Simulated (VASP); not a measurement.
# ZrS2 (P-3m1) in VASP: G0W0 quasiparticle levels with LDA

Aim: the G0W0 quasiparticle levels of ZrS2 with LDA.

Program: VASP 6.6.1. These are calculated values, not measurements. Logs are shortened: lines on timing, memory, paths and dates and some standing lists are left out, and cuts for length are marked.

### Step 1. The cell of the first run

It takes space group P-3m1 (No. 164, trigonal). Conventional cell: a = 3.691 Å, b = 3.691 Å, c = 6.041 Å, α = 90.00°, β = 90.00°, γ = 120.00°. Within 3.4 Å of Zr (site symmetry -3m) lie 6 S at 2.57 Å. Within 3.4 Å of S (site symmetry 3m) lie 3 Zr at 2.57 Å.

### Step 2. G0W0 quasiparticle levels, LDA

Input file POSCAR:

```
ZrS2
1.0
    3.6913830000      0.0000000000      0.0000000000
   -1.8456915000      3.1968314531      0.0000000000
    0.0000000000      0.0000000000      6.0410770000
Zr S
1 2
Direct
    0.0000000000      0.0000000000      0.0000000000
    0.6666666667      0.3333333333      0.7620900000
    0.3333333333      0.6666666667      0.2379100000
```

Input file INCAR.step1:

```
PREC = Accurate
ENCUT = 500
EDIFF = 1E-8
ISMEAR = 0
SIGMA = 0.01
LREAL = F
LASPH = T
NELM = 100
ALGO = Normal
LWAVE = T
LCHARG = F
```

Input file INCAR.step2:

```
PREC = Accurate
ENCUT = 500
EDIFF = 1E-8
ISMEAR = 0
SIGMA = 0.01
LREAL = F
LASPH = T
NELM = 1
ALGO = Exact
LWAVE = T
LCHARG = F
NBANDS = 52
LOPTICS = T
ISTART = 1
```

Input file INCAR.step3:

```
PREC = Accurate
ENCUT = 500
EDIFF = 1E-8
ISMEAR = 0
SIGMA = 0.01
LREAL = F
LASPH = T
ALGO = EVGW0
LWAVE = F
LCHARG = F
NELMGW = 1
NBANDS = 52
ENCUTGW = 80.0
NOMEGA = 48
PRECFOCK = Fast
ISTART = 1
NBANDSGW = 20
```

Input file KPOINTS:

```
Automatic mesh
0
Gamma
  3 3 2
```

Potentials or basis: VASP PAW LDA potentials, release 64 (Zr_sv_GW, S_GW).

Launch:

```console
cat potpaw_LDA.64/Zr_sv_GW/POTCAR potpaw_LDA.64/S_GW/POTCAR > POTCAR
cp INCAR.step1 INCAR
mpirun -np 1 vasp_std > vasp.out
cp INCAR.step2 INCAR
mpirun -np 1 vasp_std > vasp.out
cp INCAR.step3 INCAR
mpirun -np 1 vasp_std > vasp.out
```

OUTCAR:

```text
PREC = Accurate
   ENCUT = 500
   EDIFF = 1E-8
   ISMEAR = 0
   LREAL = F
   LASPH = T
   NELMGW = 1
   ENCUTGW = 80.0
   PRECFOCK = Fast
   ISTART = 1

 ion  position               nearest neighbor table
   1  0.000  0.000  0.000-
   2  0.667  0.333  0.762-
   3  0.333  0.667  0.238-

  LATTYP: Found a hexagonal cell.
 ALAT       =     3.6913830000
 C/A-ratio  =     1.6365348705

  Lattice vectors:

 A1 = (   3.6913830000,   0.0000000000,   0.0000000000)
 A2 = (  -1.8456915000,   3.1968314531,   0.0000000000)
 A3 = (   0.0000000000,   0.0000000000,   6.0410770000)

Analysis of symmetry for initial positions (statically):
=====================================================================
 Subroutine PRICEL returns:
 Original cell was already a primitive cell.

 Routine SETGRP: Setting up the symmetry group for a
 hexagonal supercell.

 Subroutine GETGRP returns: Found 12 space group operations
 (whereof 12 operations were pure point group operations)
 out of a pool of 24 trial point group operations.

The static configuration has the point symmetry D_3d.

Analysis of symmetry for dynamics (positions and initial velocities):
=====================================================================
 Subroutine PRICEL returns:
 Original cell was already a primitive cell.

 Routine SETGRP: Setting up the symmetry group for a
 hexagonal supercell.

 Subroutine GETGRP returns: Found 12 space group operations
 (whereof 12 operations were pure point group operations)
 out of a pool of 24 trial point group operations.

The dynamic configuration has the point symmetry D_3d.

 Subroutine INISYM returns: Found 12 space group operations
 (whereof 12 operations are pure point group operations),
 and found     1 'primitive' translations

----------------------------------------------------------------------------------------

                                     Primitive cell

  volume of cell :      71.2891

  direct lattice vectors                    reciprocal lattice vectors
     3.691383000  0.000000000  0.000000000     0.270901177  0.156404868  0.000000000
    -1.845691500  3.196831453  0.000000000     0.000000000  0.312809735  0.000000000
     0.000000000  0.000000000  6.041077000     0.000000000  0.000000000  0.165533397

  length of vectors
[... 35 lines left out ...]
 ===========================================

 Found      6 irreducible k-points:

 Following reciprocal coordinates:
            Coordinates               Weight
  0.000000  0.000000  0.000000      1.000000
  0.333333  0.000000  0.000000      6.000000
  0.333333  0.333333  0.000000      2.000000
  0.000000  0.000000  0.500000      1.000000
  0.333333  0.000000  0.500000      6.000000
  0.333333  0.333333  0.500000      2.000000
   k-points           NKPTS =      6   k-points in BZ     NKDIM =     18   number of bands    NBANDS=     52
   number of dos      NEDOS =    301   number of ions     NIONS =      3
   total plane-waves  NPLWV =  37632
   dimension x,y,z NGX =    28 NGY =   28 NGZ =   48
   dimension x,y,z NGXF=    56 NGYF=   56 NGZF=   96
   ions per type =               1   2
   NGX,Y,Z   is equivalent  to a cutoff of  12.61, 12.61, 13.21 a.u.
   NGXF,Y,Z  is equivalent  to a cutoff of  25.22, 25.22, 26.42 a.u.
 SYSTEM =  unknown system
   PREC   = accura    normal or accurate (medium, high low for compatibility)
   ISTART =      1    job   : 0-new  1-cont  2-samecut
   ICHARG =      0    charge: 1-file 2-atom 10-const
   ISPIN  =      1    spin polarized calculation?
   LNONCOLLINEAR =      F non collinear calculations
   LSORBIT =      F    spin-orbit coupling
   LASPH  =      T    aspherical Exc in radial PAW
   ENCUT  =  500.0 eV  36.75 Ry    6.06 a.u.   6.73  6.73 11.01*2*pi/ulx,y,z
   NELM   =     60;   NELMIN=  2; NELMDL=  0     # of ELM steps
   EDIFF  = 0.1E-07   stopping-criterion for ELM
   LREAL  =      F    real-space projection
   EDIFFG = 0.1E-06   stopping-criterion for IOM
   NSW    =      0    number of steps for IOM
   IBRION =     -1    ionic relax: 0-MD 1-quasi-New 2-CG
   NFREE  =      0    steps in history (QN), initial steepest desc. (CG)
   ISIF   =      0    stress and relaxation
   ISYM   =      3    0-nonsym 1-usesym 2-fastsym
   POTIM  = 0.5000    time-step for ionic-motion
   TEBEG  =    0.0;   TEEND  =   0.0 temperature during run
   PSTRESS=    0.0 pullay stress
   NELECT =      24.0000    total number of electrons
   NUPDOWN=      -1.0000    fix difference up-down
   EMIN   =  10.00;   EMAX   =-10.00  energy-range for DOS
   EFERMI =   0.00;   METHOD = LEGACY
   ISMEAR =     0;   SIGMA  =   0.01  broadening in eV -4-tet -1-fermi 0-gaus
   EFERMI_NEDOS =   21; number of points for ismear=-14 and -15
   IALGO  =     38    algorithm
   IMIX   =      4    mixing-type and parameters
     AMIX     =   0.40;   BMIX     =  1.00
     AMIX_MAG =   1.60;   BMIX_MAG =  1.00
  volume/ion in A,a.u.               =      23.76       160.36
  Fermi-wavevector in a.u.,A,eV,Ry     =   1.138861  2.152136 17.646825  1.297005
  Thomas-Fermi vector in A             =   2.275565
   LORBIT       =      0    0 simple, 1 ext, 2 COOP (PROOUT), +10 PAW based schemes
   GGA     = CA    functional components
   LHFCALC =     T    Hartree Fock is set to
   PRECFOCK=fast      Normal, Fast or Accurate (Low or Medium for compatibility)
   ENCUT4O =  -1.0   cutoff for four orbital integrals eV
   NKREDX  =     1    reduce k-point grid by
   NKREDY  =     1    reduce k-point grid by
   NKREDZ  =     1    reduce k-point grid by
   AEXX    =    1.0000 exact exchange contribution
   HFSCREEN=    0.0000 screening length (either q_TF or 0.3 A-1)
   HFSCREENC=   0.0000 screening length for correlation (either q_TF or 0.3 A-1)
   ENCUTFOCK=  -1.0 apply spherical cutoff to Coloumb kernel
   IVDW    =     0    specifies the selected vdW correction
   LEPSILON=     F    determine dielectric tensor
   LRPA    =     F    only Hartree local field effects (RPA)
   LRPAFORCE           =     F    calculate RPA forces
   ENCUTGW             =  80.0    cutoff for response function in eV
   ENCUTGWSOFT         =  64.0    soft cutoff for Coulomb kernel in GW response function in eV
   ENCUTLF             =  -1.0    cutoff for local field effects
   NELMGW              =     1    number of iterations in solving QP/BSE equation
   NELMHF              =     1    number of iterations in the inner HF iteration
   NKREDLFX            =     1    NKREDLFY  =   1   NKREDLFZ  =   1
 non-spin polarized calculation
 Gauss-broadening in eV      SIGMA  =   0.01
  energy-cutoff  :      500.00
  volume of cell :       71.29
 maximum number of plane-waves:      1834
 NGX is ok and might be reduce to    28
  NGX = 16; NGY = 16; NGZ = 28
   NGX = 13   NGY = 13   NGZ = 23
 maximum number of plane-waves:       116
 NGX is ok and might be reduce to    14

 QP shifts <psi_nk| G(iteration)W_0 |psi_nk>: iteration 1
 for sc-GW calculations column KS-energies equals QP-energies in previous step
 and V_xc(KS)=  KS-energies - (<T + V_ion + V_H > + <T+V_H+V_ion>^1  + <V_x>^1)

 k-point   1 :       0.0000    0.0000    0.0000
  band No.  KS-energies  QP-energies   sigma(KS)   V_xc(KS)     V^pw_x(r,r')   Z            occupation Imag(sigma)

      1     -44.8830     -45.9434     -22.3115     -20.5302     -34.2110       0.5953       2.0000       1.6300
      2     -23.1155     -23.7534     -20.2901     -19.3400     -27.4661       0.6714       2.0000       0.9584
      3     -22.9398     -23.5865     -20.4865     -19.5290     -27.5637       0.6754       2.0000       0.8266
      4     -22.9398     -23.5865     -20.4865     -19.5290     -27.5637       0.6754       2.0000       0.8266
      5      -8.6101      -8.6410     -13.3015     -13.2552     -21.1568       0.6668       2.0000       1.6628
      6      -7.1774      -7.2408     -14.1233     -14.0292     -21.3895       0.6731       2.0000       1.3446
[... 119 lines left out ...]
      6      -7.3397      -7.3617     -14.0956     -14.0627     -21.4648       0.6678       2.0000       1.3608
[... 12 lines left out ...]
     19      12.3125      13.5887      -9.5478     -11.1777      -5.0989       0.7830       0.0000      -0.5172
     20      12.3125      13.5887      -9.5478     -11.1777      -5.0989       0.7830       0.0000      -0.5172
```

OUTCAR.step1:

```text
PREC = Accurate
   ENCUT = 500
   EDIFF = 1E-8
   ISMEAR = 0
   LREAL = F
[... 318 lines left out ...]
      0.00000      0.00000      0.00000         0.000000      0.000000      0.000000
      1.84569      1.06561      4.60384         0.000000      0.000000      0.403220
     -0.00000      2.13122      1.43723        -0.000000      0.000000     -0.403220
 -----------------------------------------------------------------------------------
    total drift:                                0.000000      0.000000     -0.000000

  FREE ENERGIE OF THE ION-ELECTRON SYSTEM (eV)
  ---------------------------------------------------
  free  energy   TOTEN  =       -24.9034559238 eV

  energy  without entropy=      -24.9034559238  energy(sigma->0) =      -24.90345592
```

Wall time 91 s (1 thread of Intel Xeon 6975P-C (Granite Rapids), shared host); peak memory 0.73 GiB.

Results:

```
Quasiparticle gap                                   : 2.27 eV
Least direct quasiparticle gap                      : 2.86 eV
Band gap of the starting levels on the mesh         : 1.10 eV
Least direct gap of the starting levels on the mesh : 1.46 eV
```

Caveat: the k points lie up to 0.66 Å⁻¹ apart; screening cutoff and mesh are small and nothing is extrapolated, so the quasiparticle values aren't converged.

Checking the settings:

There is a warning in the output of the VASP run above:

```
Automatic setting of frequency mesh for GW failed. Frequency mesh
properly not suitable for determining QP energies. Consider
increasing number of kpoints.
```

The frequency grid, with NOMEGA = 48 and OMEGAMAX left to VASP, is too coarse for a Kohn–Sham gap of 1.10 eV. By default VASP stretches the grid to reach the deepest valence level, and Zr_sv_GW holds deep semicore states, so few points are left for the transitions near the gap. The warning speaks of k-points, but it appears when OMEGAMAX/NOMEGA is more than about half the Kohn–Sham gap, and a denser frequency grid ends it on the same k mesh.

So the calculation was run again with these lines in the INCAR, all else as before:

```
NOMEGA = 96
OMEGAMAX = 30
```

The warning no longer appears. A third run, with NOMEGA = 192, tests whether that is enough.

|  | first run | second run | third run |
| --- | --- | --- | --- |
| quasiparticle gap (eV) | 2.27 | 2.07 | 2.03 |
| least direct quasiparticle gap (eV) | 2.86 | 2.63 | 2.59 |

The coarse grid made the gap 0.20 eV wider than the second run's. Refining further moves it by only 0.04 eV, so about 2.03 eV is the value to keep from these settings. The k mesh, the bands and the response cutoff are unchanged, so this says nothing about their convergence.

All runs used VASP 6.6.1, the later ones in a build with local bug fixes that don't change this comparison. The second took 100 s on one core of an Intel Xeon 6975P-C, on a shared host.
